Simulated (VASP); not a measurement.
# GW on CsSnI3, part 2 of 4

Wanted: how far GW moves the Kohn-Sham levels of CsSnI3. The cell has space group Pm-3m, a computed entry that need not be the common form of this compound. The start is a computed cell from the Materials Project.

VASP 6.6.1, plane waves and PAW; the level of theory is named at each step.

So far. Step 2 (Relaxation): The forces stay under 1e-4 eV/Å. Step 3 (Ground state): The cell has a gap of 0.470 eV on mesh and path. Spin-orbit coupling is left out, which can shift or reorder these edges.

### Step 4. Empty bands

Level of this step: PBE; plane waves and PAW (Cs_sv_GW, I_GW, Sn_d_GW) (VASP).

The next step needs empty bands that the ground-state run didn't converge, so the Hamiltonian is diagonalised exactly for NBANDS bands, in a single step. LOPTICS writes the k-derivatives of the orbitals (WAVEDER), which give the long-wavelength limit of the screening.

The input, INCAR:

```
SYSTEM = CsSnI3
PREC = Accurate
ENCUT = 300
ISMEAR = 0
SIGMA = 0.01
LREAL = .FALSE.
GGA = PE
NBANDS = 568
ALGO = Exact
NELM = 1
LWAVE = .TRUE.
LCHARG = .FALSE.
LOPTICS = .TRUE.
NEDOS = 1000
CSHIFT = 0.1
```

The input, POSCAR:

```
CsSnI3
1.0
    6.2862280000      0.0000000000      0.0000000000
    0.0000000000      6.2862280000      0.0000000000
    0.0000000000      0.0000000000      6.2862280000
Cs I Sn
1 3 1
Direct
    0.5000000000      0.5000000000      0.5000000000
    0.5000000000      0.0000000000      0.0000000000
    0.0000000000      0.0000000000      0.5000000000
    0.0000000000      0.5000000000      0.0000000000
    0.0000000000      0.0000000000      0.0000000000
```

The input, KPOINTS:

```
Automatic mesh
0
Gamma
4 4 4
0 0 0
```

Potentials, in the order of the species: Cs_sv_GW, I_GW and Sn_d_GW (PBE family, release 64).

Started as:

```sh
$ mpirun -np 8 vasp_std
```

The log of the run:

```text
[banner, memory and clock lines left out]
running    8 mpi-ranks, on    1 nodes
 distrk:  each k-point on    8 cores,    1 groups
 distr:  one band on    1 cores,    8 groups

 POSCAR found type information on POSCAR CsI Sn
 POSCAR found :  3 types and       5 ions
 [... a notice as in an earlier step ...]

 LDA part: xc-table for (Slater+PW92), standard interpolation
 found WAVECAR, reading the header
  number of bands has changed, file:    28 present:   568
  trying to continue reading WAVECAR, but it might fail
 POSCAR, INCAR and KPOINTS ok, starting setup
 FFT: planning ... GRIDC
 FFT: planning ... GRID_SOFT
 FFT: planning ... GRID
 reading WAVECAR
 random initialization beyond band           28
 the WAVECAR file was read successfully
 initial charge from wavefunction
 entering main loop
       N       E                     dE             d eps       ncg     rms          rms(c)
DIA:   1    -0.156353665901E+02   -0.15635E+02    0.00000E+00     0   0.000E+00
   1 F= -.15635367E+02 E0= -.15635367E+02  d E =-.587603E-59
 writing wavefunctions
 optical routines
 imaginary and real dielectric function
 recalculating local potential from charge density
 direction            1
 direction            2
 direction            3
```

Elapsed: 87 s, on 8 MPI ranks of AMD EPYC 7R43, shared host; peak memory 3.6 GiB.

From OUTCAR (step 4):

```text
The static configuration has the point symmetry O_h .

 Found     10 irreducible k-points:

   k-points           NKPTS =     10   k-points in BZ     NKDIM =     10   number of bands    NBANDS=    568

   NELECT =      44.0000    total number of electrons

 E-fermi :   2.5247

 k-point     2 :       0.2500    0.0000    0.0000
  band No.  band energies     occupation
    ...
     18       0.2220      2.00000
     19       0.2480      2.00000
     20       0.3954      2.00000
     21       0.3954      2.00000
     22       0.4535      2.00000
     23       5.3039      0.00000
     24       5.3422      0.00000
     25       6.0930      0.00000
     26       6.2324      0.00000
     27       6.3115      0.00000
    ...

 k-point     3 :       0.5000    0.0000    0.0000
  band No.  band energies     occupation
    ...
     18       0.0958      2.00000
     19       0.1775      2.00000
     20       0.3553      2.00000
     21       0.3553      2.00000
     22       0.9696      2.00000
     23       3.6201      0.00000
     24       6.2491      0.00000
     25       6.4907      0.00000
     26       6.7093      0.00000
     27       6.7093      0.00000
    ...

  Total       -0.0277163     -0.0277163     -0.0277163      0.0000000      0.0000000     -0.0000000
  in kB       -0.1787622     -0.1787622     -0.1787622      0.0000000      0.0000000     -0.0000000
  external PRESSURE =      -0.1787622 kB  Pullay stress =       0.0000000 kB

  FREE ENERGIE OF THE ION-ELECTRON SYSTEM (eV)
  ---------------------------------------------------
  free  energy   TOTEN  =       -15.6353665901 eV

  energy  without entropy=      -15.6353665901  energy(sigma->0) =      -15.63536659

 plasma frequency squared (from intraband transitions) (eV^2)
  --------------------------------------------------------------------------------------
       0.000      -0.000      -0.000
      -0.000       0.000       0.000
      -0.000       0.000       0.000

[... 11 parts as in an earlier step ...]

[... 2 further parts left out ...]
```

The gap is read on the k-mesh alone, so it is an upper bound where the band edges lie off the mesh.

This step gave:

```
gap on the k-mesh              : 0.4704 eV
least direct gap on the k-mesh : 0.4704 eV
```

WAVECAR now holds 568 bands for 44 electrons. Its independent-particle dielectric tensor has xx, yy, zz = 29.1, 29.1, 29.1 on this mesh, which isn't tested for convergence in mesh or bands and lacks local fields.

### Step 5. evGW0

This step: evGW0 on PBE; plane waves and PAW (Cs_sv_GW, I_GW, Sn_d_GW) (VASP 6.6.1).

The lowest NBANDSGW levels in G are updated for four passes while W stays fixed, so the result depends less on the starting levels.

The input, INCAR:

```
SYSTEM = CsSnI3
PREC = Accurate
ENCUT = 300
ISMEAR = 0
SIGMA = 0.01
LREAL = .FALSE.
GGA = PE
NBANDS = 568
ALGO = EVGW0
NELMGW = 4
ENCUTGW = 100
NOMEGA = 48
PRECFOCK = Fast
NBANDSGW = 32
LWAVE = .FALSE.
LCHARG = .FALSE.
```

POSCAR is that of step 4.

KPOINTS is that of step 4.

Started as:

```sh
$ mpirun -np 8 vasp_std
```

The log of the run:

```text
[banner, memory and clock lines left out]
running    8 mpi-ranks, on    1 nodes
 distrk:  each k-point on    8 cores,    1 groups
 distr:  one band on    1 cores,    8 groups

 POSCAR found type information on POSCAR CsI Sn
 POSCAR found :  3 types and       5 ions
 [... a notice as in an earlier step ...]

|                                                                             |
|           W    W    AA    RRRRR   N    N  II  N    N   GGGG   !!!           |
|           W    W   A  A   R    R  NN   N  II  NN   N  G    G  !!!           |
|           W    W  A    A  R    R  N N  N  II  N N  N  G       !!!           |
|           W WW W  AAAAAA  RRRRR   N  N N  II  N  N N  G  GGG   !            |
|           WW  WW  A    A  R   R   N   NN  II  N   NN  G    G                |
|           W    W  A    A  R    R  N    N  II  N    N   GGGG   !!!           |
|                                                                             |
|     The default for ENCUTGWSOFT is different in this version of VASP.       |
|     please manually set ENCUTGWSOFT =100 in the INCAR file.                 |
|                                                                             |

 LDA part: xc-table for (Slater+PW92), standard interpolation
 found WAVECAR, reading the header
 POSCAR, INCAR and KPOINTS ok, starting setup
 FFT: planning ... GRIDC
 FFT: planning ... GRID_SOFT
 FFT: planning ... GRID
 reading WAVECAR
 the WAVECAR file was read successfully
 initial charge from wavefunction
 available memory per node:     90.50 GB, setting MAXMEM to     92675

 The Fermi energy was updated, please check that it is located mid-gap
 values below the HOMO (VB) or above the LUMO (CB) will cause erroneous energies
 E-fermi :   2.6472

 calculate exact exchange contribution
 the WAVEDER file was read successfully
|                                                                             |
|           W    W    AA    RRRRR   N    N  II  N    N   GGGG   !!!           |
|           W    W   A  A   R    R  NN   N  II  NN   N  G    G  !!!           |
|           W    W  A    A  R    R  N N  N  II  N N  N  G       !!!           |
|           W WW W  AAAAAA  RRRRR   N  N N  II  N  N N  G  GGG   !            |
|           WW  WW  A    A  R   R   N   NN  II  N   NN  G    G                |
|           W    W  A    A  R    R  N    N  II  N    N   GGGG   !!!           |
|                                                                             |
|     Automatic setting of frequency mesh for GW failed. Frequency mesh       |
|     properly not suitable for determining QP energies. Consider             |
|     increasing number of kpoints.                                           |
|                                                                             |

energies w=
    0.000    0.000    0.335    0.000    0.668    0.000    0.999    0.000
    1.325    0.000    1.647    0.000    1.964    0.000    2.274    0.000
    2.579    0.000    2.878    0.000    3.172    0.000    3.461    0.000
    3.746    0.000    4.028    0.000    4.307    0.000    4.585    0.000
    4.863    0.000    5.141    0.000    5.422    0.000    5.707    0.000
    5.996    0.000    6.292    0.000    6.597    0.000    6.913    0.000
    7.241    0.000    7.586    0.000    7.949    0.000    8.334    0.000
    8.747    0.000    9.192    0.000    9.676    0.000   10.207    0.000
   10.794    0.000   11.452    0.000   12.196    0.000   13.048    0.000
   14.038    0.000   15.205    0.000   16.606    0.000   18.322    0.000
   20.477    0.000   23.266    0.000   27.016    0.000   32.324    0.000
   40.394    0.000   54.097    0.000   82.359    0.000  173.959    0.000
 responsefunction array rank=     592
 LDA part: xc-table for (Slater+PW92), standard interpolation

 min. memory requirement per mpi rank    802.9 MB, per node   6423.2 MB

 allocating   6 responsefunctions rank=   592
 shmem allocating  48 responsefunctions rank=   592
 response function shared by NCSHMEM nodes    1
 Doing            6  frequencies on each core in blocks of           48
NQ=   1    0.0000    0.0000    0.0000,
|.........|.........|.........|.........|.........|.........|.........|.........
 performed       1901000 updates of chi_q(r,r)
[... 10 lines left out ...]
|.........|.........|.........|.........|.........|.........|.........|.........
 performed      10984000 updates of chi_q(r,r)
 total number of BLAS operations      28353.54 Gflops
NQ=   5    0.5000    0.2500    0.0000,
|.........|.........|.........|.........|.........|.........|.........|.........
 performed      14557000 updates of chi_q(r,r)
 total number of BLAS operations      37382.25 Gflops
NQ=   6    0.5000    0.5000    0.0000,
|.........|.........|.........|.........|.........|.........|.........|.........
 performed      16966000 updates of chi_q(r,r)
 total number of BLAS operations      43256.90 Gflops
NQ=   7    0.2500    0.2500    0.2500,
|.........|.........|.........|.........|.........|.........|.........|.........
 performed      19812000 updates of chi_q(r,r)
 total number of BLAS operations      50890.23 Gflops
NQ=   8    0.5000    0.2500    0.2500,
|.........|.........|.........|.........|.........|.........|.........|.........
 performed      23167000 updates of chi_q(r,r)
 total number of BLAS operations      59549.81 Gflops
NQ=   9    0.5000    0.5000    0.2500,
|.........|.........|.........|.........|.........|.........|.........|.........
 performed      26158000 updates of chi_q(r,r)
 total number of BLAS operations      67162.78 Gflops
NQ=  10    0.5000    0.5000    0.5000,
|.........|.........|.........|.........|.........|.........|.........|.........
 performed      28059000 updates of chi_q(r,r)
 total number of BLAS operations      71796.85 Gflops
 resolving degeneracies of screened two electron integrals

 calculate QP shifts <psi_nk| G(iteration)W_0 |psi_nk>: iteration 1
 allocating   6 responsefunctions rank=   592
 shmem allocating  48 responsefunctions rank=   592
 response function shared by NCSHMEM nodes    1
 Doing            6  frequencies on each core in blocks of           48
NQ=   1    0.0000    0.0000    0.0000,
|.........|.........|.........|.........|.........|.........|.........|.........
 performed       1901000 updates of chi_q(r,r)
 total number of BLAS operations       5240.36 Gflops
NQ=   2    0.2500    0.0000    0.0000,
|.........|.........|.........|.........|.........|.........|.........|.........
 performed       4965000 updates of chi_q(r,r)
 total number of BLAS operations      12764.27 Gflops
NQ=   3    0.5000    0.0000    0.0000,
|.........|.........|.........|.........|.........|.........|.........|.........
 performed       7411000 updates of chi_q(r,r)
 total number of BLAS operations      19484.77 Gflops
NQ=   4    0.2500    0.2500    0.0000,
|.........|.........|.........|.........|.........|.........|.........|.........
 performed      10984000 updates of chi_q(r,r)
 total number of BLAS operations      28353.54 Gflops
NQ=   5    0.5000    0.2500    0.0000,
|.........|.........|.........|.........|.........|.........|.........|.........
 performed      14557000 updates of chi_q(r,r)
 total number of BLAS operations      37382.25 Gflops
NQ=   6    0.5000    0.5000    0.0000,
|.........|.........|.........|.........|.........|.........|.........|.........
 performed      16966000 updates of chi_q(r,r)
 total number of BLAS operations      43256.90 Gflops
NQ=   7    0.2500    0.2500    0.2500,
|.........|.........|.........|.........|.........|.........|.........|.........
 performed      19812000 updates of chi_q(r,r)
 total number of BLAS operations      50890.23 Gflops
NQ=   8    0.5000    0.2500    0.2500,
|.........|.........|.........|.........|.........|.........|.........|.........
 performed      23167000 updates of chi_q(r,r)
 total number of BLAS operations      59549.81 Gflops
NQ=   9    0.5000    0.5000    0.2500,
|.........|.........|.........|.........|.........|.........|.........|.........
 performed      26158000 updates of chi_q(r,r)
 total number of BLAS operations      67162.78 Gflops
NQ=  10    0.5000    0.5000    0.5000,
|.........|.........|.........|.........|.........|.........|.........|.........
 performed      28059000 updates of chi_q(r,r)
 total number of BLAS operations      71796.85 Gflops
 resolving degeneracies of screened two electron integrals

 calculate QP shifts <psi_nk| G(iteration)W_0 |psi_nk>: iteration 2
 allocating   6 responsefunctions rank=   592
 shmem allocating  48 responsefunctions rank=   592
 response function shared by NCSHMEM nodes    1
 Doing            6  frequencies on each core in blocks of           48
NQ=   1    0.0000    0.0000    0.0000,
|.........|.........|.........|.........|.........|.........|.........|.........
 performed       1901000 updates of chi_q(r,r)
 total number of BLAS operations       5240.36 Gflops
NQ=   2    0.2500    0.0000    0.0000,
|.........|.........|.........|.........|.........|.........|.........|.........
 performed       4965000 updates of chi_q(r,r)
 total number of BLAS operations      12764.27 Gflops
NQ=   3    0.5000    0.0000    0.0000,
|.........|.........|.........|.........|.........|.........|.........|.........
 performed       7411000 updates of chi_q(r,r)
 total number of BLAS operations      19484.77 Gflops
NQ=   4    0.2500    0.2500    0.0000,
|.........|.........|.........|.........|.........|.........|.........|.........
 performed      10984000 updates of chi_q(r,r)
 total number of BLAS operations      28353.54 Gflops
NQ=   5    0.5000    0.2500    0.0000,
|.........|.........|.........|.........|.........|.........|.........|.........
 performed      14557000 updates of chi_q(r,r)
 total number of BLAS operations      37382.25 Gflops
NQ=   6    0.5000    0.5000    0.0000,
|.........|.........|.........|.........|.........|.........|.........|.........
 performed      16966000 updates of chi_q(r,r)
 total number of BLAS operations      43256.90 Gflops
NQ=   7    0.2500    0.2500    0.2500,
|.........|.........|.........|.........|.........|.........|.........|.........
 performed      19812000 updates of chi_q(r,r)
 total number of BLAS operations      50890.23 Gflops
NQ=   8    0.5000    0.2500    0.2500,
|.........|.........|.........|.........|.........|.........|.........|.........
 performed      23167000 updates of chi_q(r,r)
 total number of BLAS operations      59549.81 Gflops
NQ=   9    0.5000    0.5000    0.2500,
|.........|.........|.........|.........|.........|.........|.........|.........
 performed      26158000 updates of chi_q(r,r)
 total number of BLAS operations      67162.78 Gflops
NQ=  10    0.5000    0.5000    0.5000,
|.........|.........|.........|.........|.........|.........|.........|.........
 performed      28059000 updates of chi_q(r,r)
 total number of BLAS operations      71796.85 Gflops
 resolving degeneracies of screened two electron integrals

 calculate QP shifts <psi_nk| G(iteration)W_0 |psi_nk>: iteration 3
 allocating   6 responsefunctions rank=   592
 shmem allocating  48 responsefunctions rank=   592
 response function shared by NCSHMEM nodes    1
 Doing            6  frequencies on each core in blocks of           48
NQ=   1    0.0000    0.0000    0.0000,
|.........|.........|.........|.........|.........|.........|.........|.........
 performed       1901000 updates of chi_q(r,r)
 total number of BLAS operations       5240.36 Gflops
NQ=   2    0.2500    0.0000    0.0000,
|.........|.........|.........|.........|.........|.........|.........|.........
 performed       4965000 updates of chi_q(r,r)
 total number of BLAS operations      12764.27 Gflops
NQ=   3    0.5000    0.0000    0.0000,
|.........|.........|.........|.........|.........|.........|.........|.........
 performed       7411000 updates of chi_q(r,r)
 total number of BLAS operations      19484.77 Gflops
NQ=   4    0.2500    0.2500    0.0000,
|.........|.........|.........|.........|.........|.........|.........|.........
 performed      10984000 updates of chi_q(r,r)
 total number of BLAS operations      28353.54 Gflops
NQ=   5    0.5000    0.2500    0.0000,
|.........|.........|.........|.........|.........|.........|.........|.........
 performed      14557000 updates of chi_q(r,r)
 total number of BLAS operations      37382.25 Gflops
NQ=   6    0.5000    0.5000    0.0000,
|.........|.........|.........|.........|.........|.........|.........|.........
 performed      16966000 updates of chi_q(r,r)
 total number of BLAS operations      43256.90 Gflops
NQ=   7    0.2500    0.2500    0.2500,
|.........|.........|.........|.........|.........|.........|.........|.........
 performed      19812000 updates of chi_q(r,r)
 total number of BLAS operations      50890.23 Gflops
NQ=   8    0.5000    0.2500    0.2500,
|.........|.........|.........|.........|.........|.........|.........|.........
 performed      23167000 updates of chi_q(r,r)
 total number of BLAS operations      59549.81 Gflops
NQ=   9    0.5000    0.5000    0.2500,
|.........|.........|.........|.........|.........|.........|.........|.........
 performed      26158000 updates of chi_q(r,r)
 total number of BLAS operations      67162.78 Gflops
NQ=  10    0.5000    0.5000    0.5000,
|.........|.........|.........|.........|.........|.........|.........|.........
 performed      28059000 updates of chi_q(r,r)
 total number of BLAS operations      71796.85 Gflops
 resolving degeneracies of screened two electron integrals

 calculate QP shifts <psi_nk| G(iteration)W_0 |psi_nk>: iteration 4
 entering main loop
```

It took 71 min on 8 MPI ranks; peak memory 6.7 GiB; 9.5 h of CPU time.

### Correction: the frequency grid was too coarse

Before these numbers are used, one warning in the log of the run of step 5 needs an answer:

```text
 -----------------------------------------------------------------------------
|                                                                             |
|           W    W    AA    RRRRR   N    N  II  N    N   GGGG   !!!           |
|           W    W   A  A   R    R  NN   N  II  NN   N  G    G  !!!           |
|           W    W  A    A  R    R  N N  N  II  N N  N  G       !!!           |
|           W WW W  AAAAAA  RRRRR   N  N N  II  N  N N  G  GGG   !            |
|           WW  WW  A    A  R   R   N   NN  II  N   NN  G    G                |
|           W    W  A    A  R    R  N    N  II  N    N   GGGG   !!!           |
|                                                                             |
|     Automatic setting of frequency mesh for GW failed. Frequency mesh       |
|     properly not suitable for determining QP energies. Consider             |
|     increasing number of kpoints.                                           |
|                                                                             |
 -----------------------------------------------------------------------------
```

With NOMEGA = 48 and the range left to VASP, the grid reaches 174 eV, and near 10 eV its points lie 0.53 eV apart. Its first step, 0.34 eV, is too large beside a starting gap of 0.47 eV. The warning suggests more k points, but the grid itself can be refined on the same mesh. A coarse grid also brings a wide broadening, because the default CSHIFT goes as OMEGAMAX/NOMEGA, and that shifts the quasiparticle levels.

The rerun takes more frequencies, sets the end of the grid's dense part (OMEGAMAX), and fixes CSHIFT so that grid and broadening can be tested one at a time. After a fresh ground state and empty bands, the GW step runs with these changes:

```diff
-NOMEGA = 48
+NOMEGA = 384
+MAXMEM = 1400
+OMEGAMAX = 30
+CSHIFT = 0.2
```

MAXMEM only caps each rank's memory. All runs of the test:

| run | NOMEGA | OMEGAMAX (eV) | CSHIFT (eV) | spacing near 10 eV (eV) | grid warning | gap (eV) | wall time |
| --- | --- | --- | --- | --- | --- | --- | --- |
| first run | 48 | default | default | 0.53 | yes | 1.133 | 71 min |
| the same again | 48 | default | default | 0.53 | yes | 1.133 | 66 min |
| test | 192 | 30 | 0.4 | 0.17 | no | 1.107 | 82 min |
| test | 192 | 30 | 0.2 | 0.17 | no | 1.060 | 1.5 h |
| rerun | 384 | 30 | 0.2 | 0.15 | no | 1.059 | 1.6 h |
| test | 384 | 30 | 0.1 | 0.15 | no | 1.039 | 89 min |

Doubling the grid from 192 to 384 points moves the gap by 1 meV, and the warning is gone. By the logs the larger grid is hardly any finer near 10 eV, so it doesn't test the spacing there. Halving the broadening from 0.4 to 0.2 eV moves it by 47 meV, and halving it again by 20 meV. Apart from that spacing, that leaves about 0.05 eV of doubt from the frequency integration. The first run was on 8 MPI ranks of AMD EPYC 7R43 (Zen 3), shared host. The new runs used another build of VASP 6.6.1, on 8 MPI ranks of AMD EPYC (Zen 4) in a virtual machine, shared host.

The quasiparticle gap on this mesh is 1.06 eV, not 1.13 eV: the first grid put it 0.07 eV (7 %) too high. The GW correction to the starting gap is +0.59 eV in place of +0.66 eV. Any other number above that rests on the quasiparticle levels is still that of the coarse grid. Convergence in the bands, the response cutoff and the k mesh is a separate matter, which this test doesn't settle.

[end of part 2 of 4]

[Lines on the potential files, build, host, timing and source positions are cut from VASP's logs without a mark.]

[Logs are printed without paths, hosts, clocks, repeated set-up lines and the standing remarks that a program may print on its own settings, such as how far it seeks lower states.]

[Hosts, paths, dates, database ids (printed as entryN), source tags and the programs' standing remarks are cut or masked in the printed files.]

[Pressures printed for these runs are not shown converged in the cutoff: they can be off by several GPa and have the wrong sign.]
